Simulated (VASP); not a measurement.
# Ti in VASP: further runs, part 2 of 2

VASP 6.6.1. Earlier steps stand in the parts before.

## Step 3: Single point, PBE

INCAR

```
PREC = Accurate
ENCUT = 520
EDIFF = 1E-6
ISMEAR = 0
SIGMA = 0.1
LREAL = F
LASPH = T
NELM = 100
ALGO = Normal
ISIF = 2
LWAVE = F
LCHARG = F
LDIPOL = T
IDIPOL = 3
DIPOL = 0.5 0.5 0.500
GGA = PE
EFIELD = 0.3
NBANDS = 51
```

KPOINTS

```
regular mesh
0
Gamma
  12 12 1
```

POSCAR

```
Ti
1.0
    2.9384580613      0.0000000000      0.0000000000
   -1.4692290307      2.5447793291      0.0000000000
    0.0000000000      0.0000000000     28.9519020424
Ti
7
Direct
    0.6666666667      0.3333333333      0.2590503377
    0.3333333333      0.6666666667      0.3393668918
    0.6666666667      0.3333333333      0.4196834459
    0.3333333333      0.6666666667      0.5000000000
    0.6666666667      0.3333333333      0.5803165541
    0.3333333333      0.6666666667      0.6606331082
    0.6666666667      0.3333333333      0.7409496623
```

Potentials or basis: VASP PAW PBE potentials, release 64 (Ti_sv).

Launch:

```console
$ cat potpaw_PBE.64/Ti_sv/POTCAR > POTCAR
$ mpirun -np 1 vasp_std > vasp.out
```

OUTCAR:

```text
PREC = Accurate
   ENCUT = 520
   EDIFF = 1E-6
   ISMEAR = 0
   LREAL = F
   LASPH = T
   NELM = 100
   ISIF = 2
   GGA = PE

 ion  position               nearest neighbor table
   1  0.667  0.333  0.259-   2 2.88   2 2.88   2 2.88
   2  0.333  0.667  0.339-   1 2.88   3 2.88   1 2.88   3 2.88   1 2.88   3 2.88
   3  0.667  0.333  0.420-   2 2.88   4 2.88   2 2.88   4 2.88   2 2.88   4 2.88
   4  0.333  0.667  0.500-   3 2.88   5 2.88   3 2.88   5 2.88   3 2.88   5 2.88
   5  0.667  0.333  0.580-   4 2.88   6 2.88   4 2.88   6 2.88   4 2.88   6 2.88
   6  0.333  0.667  0.661-   7 2.88   5 2.88   7 2.88   5 2.88   7 2.88   5 2.88
   7  0.667  0.333  0.741-   6 2.88   6 2.88   6 2.88
[... 1235 lines left out ...]
  in kB      -13.1651336    -13.1651336    -16.0183207      0.0000000     -0.0000000      0.0000000
  external PRESSURE =     -14.1161960 kB  Pullay stress =       0.0000000 kB

 VOLUME and BASIS-vectors are now :
 -----------------------------------------------------------------------------
  energy-cutoff  :      520.00
  volume of cell :      216.49
      direct lattice vectors                 reciprocal lattice vectors
     2.938458061  0.000000000  0.000000000     0.340314539  0.196480691  0.000000000
    -1.469229031  2.544779329  0.000000000     0.000000000  0.392961381  0.000000000
     0.000000000  0.000000000 28.951902042     0.000000000  0.000000000  0.034540045

 POSITION                                       TOTAL-FORCE (eV/Angst)
 -----------------------------------------------------------------------------------
      1.46923      0.84826      7.50000        -0.000000      0.000000      0.547727
     -0.00000      1.69652      9.82532         0.000000     -0.000000     -0.639101
      1.46923      0.84826     12.15063        -0.000000      0.000000      0.091228
     -0.00000      1.69652     14.47595         0.000000     -0.000000      0.000174
      1.46923      0.84826     16.80127        -0.000000     -0.000000     -0.090796
     -0.00000      1.69652     19.12659         0.000000      0.000000      0.632085
      1.46923      0.84826     21.45190        -0.000000      0.000000     -0.541317
 -----------------------------------------------------------------------------------
    total drift:                               -0.000000      0.000000     -0.001098

  FREE ENERGIE OF THE ION-ELECTRON SYSTEM (eV)
  ---------------------------------------------------
  free  energy   TOTEN  =       -52.9720219179 eV

  energy  without entropy=      -52.9128402555  energy(sigma->0) =      -52.94243109

 vacuum level on the upper side and lower side of the slab         5.405         8.247
```

stdout:

```text
POSCAR found type information on POSCAR Ti
 POSCAR found :  1 types and       7 ions
 scaLAPACK will be used
 LDA part: xc-table for (Slater+PW92), standard interpolation
 POSCAR, INCAR and KPOINTS ok, starting setup
 FFT: planning ... GRIDC
 FFT: planning ... GRID_SOFT
 FFT: planning ... GRID
 WAVECAR not read
 entering main loop
```

It took 21 min on 1 thread of Intel Xeon 8259CL, shared host; peak memory 0.42 GiB.

What came out:

```
Free energy            : -52.9720 eV
Largest force          : 0.639 eV/Å
Band gap on the k mesh : zero (bands 42 and 43 overlap by 0.99 eV)
```

Forces in eV/Å, atoms in the order of the input:
```
Ti   0.000  0.000  0.548
Ti   0.000  0.000 -0.639
Ti   0.000  0.000  0.091
Ti   0.000  0.000  0.000
Ti   0.000  0.000 -0.091
Ti   0.000  0.000  0.632
Ti   0.000  0.000 -0.541
```

Levels at points of the mesh, in eV from the Fermi level:
| k point | band 40 | band 41 | band 42 | band 43 | band 44 | band 45 |
| --- | --- | --- | --- | --- | --- | --- |
| (0.00, 0.00, 0.00) | 0.44 | 0.62 | 0.64 | 0.64 | 0.66 | 0.66 |
| (0.50, 0.00, 0.00) | -0.87 | -0.76 | 0.18 | 0.30 | 0.57 | 0.84 |

## Step 4: Single point, PBE

INCAR

```
SYSTEM = Ti
PREC = Accurate
ENCUT = 520
EDIFF = 1E-6
ISMEAR = 0
SIGMA = 0.1
LREAL = .FALSE.
LASPH = .TRUE.
NELM = 80
ALGO = Normal
ISIF = 2
LWAVE = .FALSE.
LCHARG = .FALSE.
LDIPOL = .TRUE.
IDIPOL = 3
DIPOL = 0.5 0.5 0.500
GGA = PE
NBANDS = 51
EFIELD = -0.1
```

KPOINTS

```
Automatic mesh
0
G
  12 12 1
  0 0 0
```

POSCAR is that of step 3.

Launch:

```console
$ cat potpaw_PBE.64/Ti_sv/POTCAR > POTCAR
$ mpirun -np 1 vasp_std > vasp.out
```

Wall time 23 min (1 thread of Intel Xeon 8259CL, shared host); peak memory 0.43 GiB.

It converged, with:

| Quantity | Value |
| --- | --- |
| Free energy | -52.9413 eV |
| Largest force | 0.636 eV/Å |
| Band gap on the k mesh | zero (bands 42 and 43 overlap by 0.99 eV) |

Forces in eV/Å, atoms in the order of the input:
```
Ti   0.000  0.000  0.547
Ti   0.000  0.000 -0.634
Ti   0.000  0.000  0.093
Ti   0.000  0.000 -0.001
Ti   0.000  0.000 -0.095
Ti   0.000  0.000  0.636
Ti   0.000  0.000 -0.546
```

Levels at points of the mesh, in eV from the Fermi level:
```
           k point  band 40  band 41  band 42  band 43  band 44  band 45
(0.00, 0.00, 0.00)     0.44     0.62     0.64     0.64     0.66     0.66
(0.50, 0.00, 0.00)    -0.87    -0.76     0.18     0.30     0.57     0.84
```

## Step 5: Single point, PBE

INCAR

```
PREC     = Accurate       # precision mode
ENCUT    = 520            # plane-wave cutoff, eV
EDIFF    = 1E-6           # SCF threshold, eV
ISMEAR   = 0              # smearing method
SIGMA    = 1.5            # smearing width, eV
LREAL    = F              # projectors in reciprocal space
LASPH    = T              # aspherical terms in the spheres
NELM     = 100            # most SCF steps
ALGO     = Normal         # electronic algorithm
ISIF     = 2              # what is computed and relaxed
LWAVE    = F              # write WAVECAR
LCHARG   = T              # write CHGCAR
LDIPOL   = T            
IDIPOL   = 3            
DIPOL    = 0.5 0.5 0.500
GGA      = PE             # functional
LELF     = T              # ELF
LVHAR    = T            
LVACPOTAV= T            
NBANDS   = 51             # bands
```

KPOINTS

```
regular mesh
0
Gamma
  12 12 1
```

POSCAR is that of step 4.

Launch:

```console
$ cat potpaw_PBE.64/Ti_sv/POTCAR > POTCAR
$ mpirun -np 1 vasp_std > vasp.out
```

Run time: 21 min. Hardware: 1 thread of Intel Xeon 8259CL, shared host; peak memory 0.43 GiB.

The run converged. Its results:

```
Free energy            : -59.2452 eV
Largest force          : 0.255 eV/Å
Band gap on the k mesh : zero (bands 42 and 43 overlap by 1.04 eV)
```

Forces on the atoms (eV/Å):
```
Ti   0.000  0.000 -0.255
Ti   0.000  0.000 -0.181
Ti   0.000  0.000 -0.025
Ti   0.000  0.000  0.000
Ti   0.000  0.000  0.025
Ti   0.000  0.000  0.181
Ti   0.000  0.000  0.255
```

Levels at points of the mesh, in eV from the Fermi level:
```csv
k point,band 37,band 38,band 39,band 40,band 41,band 42,band 43,band 44,band 45,band 46
"(0.00, 0.00, 0.00)",-0.03,0.24,0.37,0.51,0.69,0.77,0.77,0.78,0.78,0.78
"(0.50, 0.00, 0.00)",-1.16,-0.95,-0.82,-0.77,-0.69,0.28,0.38,0.73,0.98,1.10
```

Caveat: so wide a smearing shifts energies and pressures.

## Step 6: The runs side by side

| smearing | electric field (eV/Å) | gap on the mesh (eV) | largest force (eV/Å) |
| --- | --- | --- | --- |
| gaussian 0.01 eV | - | none | 0.67 |
| gaussian 0.1 eV | 0.3 eV/Å | none | 0.64 |
| gaussian 0.1 eV | -0.1 eV/Å | none | 0.64 |
| gaussian 1.5 eV | - | none | 0.26 |

Alike in all rows: task single point; level PBE; potentials or basis VASP PAW PBE potentials, release 64 (Ti_sv); no spin polarisation; cell as given; k mesh 12 × 12 × 1; cutoff (eV) 520.

Caveats: so wide a smearing shifts energies and pressures (at least some runs).

Absolute energies hang on the potentials; compare differences alone.

A second look at the settings:

There is a warning in the output of one of the VASP runs behind these results (Ti, PBE, 12×12×1 mesh):

```
Your highest band is occupied at some k-points! Unless you are
performing a calculation for an insulator or semiconductor, without
unoccupied bands, you have included TOO FEW BANDS!! Please increase
the parameter NBANDS in file INCAR to ensure that the highest band
is unoccupied at all k-points. It is always recommended to include
a few unoccupied bands to accelerate the convergence of
molecular-dynamics runs (even for insulators or semiconductors),
since the presence of unoccupied bands improves wavefunction
prediction and helps to suppress 'band-crossings'.
```

With 51 bands the highest one wasn't always empty. A run without an empty band can't tell whether further states should be occupied, and if they should, its results are off.

So the calculation was run again with this line in the INCAR, all else as before:

```
NBANDS = 72
```

The warning no longer appears.

|  | first run | second run |
| --- | --- | --- |
| energy per atom, σ → 0 (eV) | -7.6363 | -7.5893 |
| pressure (GPa) | 2.74 | 3.46 |
| largest force on an atom (eV/Å) | 0.255 | 0.266 |

With the change the energy per atom rises by 0.0470 eV and the pressure rises by 0.72 GPa. As far as this setting goes, the second run's values are the better ones. The other settings and the input cell are as before, and weren't tested.

Both runs used VASP 6.6.1, the later one in a build with local bug fixes that don't change this comparison. The second took 7.8 min on one core of an Intel Xeon 6975P-C, on a shared host.
